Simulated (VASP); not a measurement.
BeCr3: relaxation of cell and atoms with PBEsol+U

Crystal: BeCr3.

```
Cr Be
1.0
     3.51121    0.00000    0.00000
     0.00000    3.51121    0.00000
     0.00000    0.00000    3.51121
Cr Be
3 1
Direct
  0.50000 0.50000 0.00000
  0.50000 0.00000 0.50000
  0.00000 0.50000 0.50000
  0.00000 0.00000 0.00000
```

The cell comes from a database or a generator and needn't be the stable form of this composition.

| Item | Value |
| --- | --- |
| Program | VASP 6.6.1 |
| Task | relaxation of cell and atoms |
| Functional | PBEsol |
| Potentials or basis | VASP PAW PBE potentials, release 64 (Cr_pv, Be) |
| Cutoff | 600 eV |
| k mesh | 6 × 6 × 6 |
| Occupations | fermi-dirac, width 0.05 eV |
| Spin | collinear spin, ferromagnetic start |
| Starting moments | [3.0, 3.0, 3.0, 0.0] μB |
| Hubbard terms | Cr d U = 8 eV |
| Further INCAR settings | ALGO = Normal; EDIFF = 1e-06; IBRION = 2; EDIFFG = -0.02; NSW = 40; ISIF = 3 |

| Property | Result |
| --- | --- |
| Relaxed volume | 17.44 Å³/atom |
| Relaxed cell | a = 4.117 Å, b = 4.117 Å, c = 4.117 Å, α = 90.00°, β = 90.00°, γ = 90.00° |
| Space group after relaxing (to 0.05 Å) | Pm-3m (No. 221) |
| Energy gained by relaxing | 1134.7 meV/atom |
| Ionic steps | 7 |
| Pressure after relaxing | 0.2 GPa |
| Net moment | 14.30 μB per cell |
| Site moments | Cr +4.38; Be -0.14 μB |
| Valence electrons inside the program's atomic spheres | Cr 10.74; Be 0.78 |

Step by step:
```csv
step,energy change (eV),largest force (eV/Å),pressure (GPa),volume (Å³)
1,0.0000,0.0000,81.57,43.29
2,-3.9690,0.0000,-8.37,87.80
3,-4.5357,0.0000,0.97,68.93
4,-4.5386,0.0000,-0.31,70.39
5,-4.5388,0.0000,0.20,69.76
6,-4.5388,0.0000,0.21,69.76
7,-4.5388,0.0000,0.18,69.76
```

Final structure:
```
Cr Be
1.0
     4.11661    0.00000    0.00000
     0.00000    4.11661    0.00000
     0.00000    0.00000    4.11661
Cr Be
3 1
Direct
  0.50000 0.50000 0.00000
  0.50000 0.00000 0.50000
  0.00000 0.50000 0.50000
  0.00000 0.00000 0.00000
```

Levels at points of the mesh, in eV from the Fermi level:
Spin up:
```csv
k point,band 22,band 23,band 24,band 25,band 26,band 27,band 28
"(0.00, 0.00, 0.00)",-1.40,-1.02,-1.02,-1.02,0.37,0.37,0.37
"(0.50, 0.00, 0.00)",-2.22,-2.19,-2.19,-1.93,-1.02,3.48,3.48
"(0.50, 0.50, 0.00)",-2.52,-1.97,-1.96,-1.66,-1.00,-0.05,-0.05
"(0.50, 0.50, 0.50)",-1.41,-1.41,-1.41,-1.28,-1.28,-1.28,-1.11
```
Spin down:
```tsv
k point	band 8	band 9	band 10	band 11	band 12	band 13	band 14	band 15	band 16	band 17
(0.00, 0.00, 0.00)	-38.11	-38.11	-6.20	0.58	1.20	1.20	1.20	2.37	2.37	4.51
(0.50, 0.00, 0.00)	-38.13	-38.13	-4.43	-3.58	1.32	1.32	1.73	3.53	4.23	4.23
(0.50, 0.50, 0.00)	-38.15	-38.10	-3.05	-2.01	-2.01	-0.67	1.58	4.30	4.88	4.88
(0.50, 0.50, 0.50)	-38.10	-38.10	-2.17	-0.71	-0.71	-0.71	1.12	1.26	1.26	1.26
```

Eigenvalues of the final occupation matrices:
```csv
site,spin,trace,eigenvalues
site 1 d,1,4.34,0.85 0.85 0.87 0.88 0.90
site 1 d,2,0.03,0.00 0.00 0.01 0.01 0.01
site 2 d,1,4.34,0.85 0.85 0.87 0.88 0.90
site 2 d,2,0.03,0.00 0.00 0.01 0.01 0.01
site 3 d,1,4.34,0.85 0.85 0.87 0.88 0.90
site 3 d,2,0.03,0.00 0.00 0.01 0.01 0.01
```

It took 110 s on 1 thread of Intel(R) Xeon(R) 6975P-C (Granite Rapids) (shared host), peak memory 0.2 GiB.

Caveat: the electronic state changed during the relaxation; the volume moved by over 15 % at a fixed basis, so the end points are rough; the bands computed are all filled at some k points, so no gap is given; the PAW data sets were made with another functional, which shifts forces and pressure a little; the U is typed as a test and isn't derived for this compound. The state reached can hang on the start; a lower one may exist.

Checking the settings:

The output of the VASP run above holds a warning:

```
Your highest band is occupied at some k-points! Unless you are
performing a calculation for an insulator or semiconductor, without
unoccupied bands, you have included TOO FEW BANDS!! Please increase
the parameter NBANDS in file INCAR to ensure that the highest band
is unoccupied at all k-points. It is always recommended to include
a few unoccupied bands to accelerate the convergence of
molecular-dynamics runs (even for insulators or semiconductors),
since the presence of unoccupied bands improves wavefunction
prediction and helps to suppress 'band-crossings'.
```

With 28 bands the highest one wasn't always empty. A run without an empty band can't tell whether further states should be occupied, and if they should, its results are off.

The run was repeated with this line in the INCAR, all else as before:

```
NBANDS = 40
```

The warning no longer appears.

|  | first run | second run |
| --- | --- | --- |
| relaxed volume per atom (Å³) | 17.44 | 17.45 |
| relaxed length of the first cell vector (Å) | 4.117 | 4.117 |
| size of the cell's net moment (μB) | 14.30 | 14.30 |

Here the values hardly move, which could only be known by checking.

Both runs used VASP 6.6.1, the later one in a build with local bug fixes. The second took 190 s on one core of an Intel Xeon 6975P-C, on a shared host.

Launch command:

```sh
cat potpaw_PBE.64/Cr_pv/POTCAR potpaw_PBE.64/Be/POTCAR > POTCAR
mpirun -np 1 vasp_std > vasp.out
```
